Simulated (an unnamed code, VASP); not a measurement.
One calculation of Pb3O, two programs

```
Pb O
1.0
     0.00000    3.68818    3.68818
     3.68818    0.00000    3.68818
     3.68818    3.68818    0.00000
Pb O
3 1
Direct
  0.50000 0.50000 0.50000
  0.25000 0.25000 0.25000
  0.75000 0.75000 0.75000
  0.00000 0.00000 0.00000
```

Alike in both runs: task relaxation of cell and atoms; functional PBE; k mesh 4 × 4 × 4; occupations gaussian, width 0.1 eV; no spin polarisation.

```csv
,VASP,unnamed code
version,VASP 6.6.1,unnamed code
potentials or method,"VASP PAW PBE potentials, release 64 (Pb_d, O)","scalar-relativistic, plane waves, PAW"
plane-wave cutoff (eV),600,420
valence electrons in the cell,48,48
```

VASP gave:

```
gap on the k mesh at the Fermi level, each at its own relaxed structure (eV) : none
relaxed volume (Å³/atom)                                                     : 24.47
relaxed cell length with the largest relative difference (Å)                 : 5.173
energy change over the relaxation (meV/atom)                                 : -2
```

Task: Which values does the unnamed code return?

Result: gap on the k mesh at the Fermi level, each at its own relaxed structure (eV): none; relaxed volume (Å³/atom): 24.57; relaxed cell length with the largest relative difference (Å): 5.180; energy change over the relaxation (meV/atom): -2.

A gap of «none» marks a metal or a gap that the smearing closes.

Caveats: the k mesh is coarse (spacing up to 0.37 Å⁻¹), so the values aren't converged; the bands computed are all filled at some k points, so no gap is given. The runs have no spin-orbit coupling, so splittings on Pb are missing.

How long it took:

- unnamed code: 7.6 s of wall time on 1 thread of an Arm Neoverse V1, started by `dft run input.yaml --threads 1 --pin off --max-ram 2048MiB --backend cpu --events-out ev --progress --plain --runs-dir out`.

Each run was timed once on a host shared with other jobs, which can slow it. The unnamed code's time covers its whole relaxation, of 4 steps. The unnamed code was a development build. These times show the scale of the cost.

Refining the calculation:

The output of the VASP run above holds a warning:

```
Your highest band is occupied at some k-points! Unless you are
performing a calculation for an insulator or semiconductor, without
unoccupied bands, you have included TOO FEW BANDS!! Please increase
the parameter NBANDS in file INCAR to ensure that the highest band
is unoccupied at all k-points. It is always recommended to include
a few unoccupied bands to accelerate the convergence of
molecular-dynamics runs (even for insulators or semiconductors),
since the presence of unoccupied bands improves wavefunction
prediction and helps to suppress 'band-crossings'.
```

With 28 bands the highest one wasn't always empty. A run without an empty band can't tell whether further states should be occupied, and if they should, its results are off.

So the calculation was run again with this line in the INCAR, all else as before:

```
NBANDS = 40
```

The warning no longer appears.

|  | first run | second run |
| --- | --- | --- |
| relaxed volume per atom (Å³) | 24.47 | 24.47 |
| relaxed length of the first cell vector (Å) | 5.173 | 5.173 |

Here the values hardly move, which could only be known by checking.

Both runs used VASP 6.6.1, the later one in a build with local bug fixes.
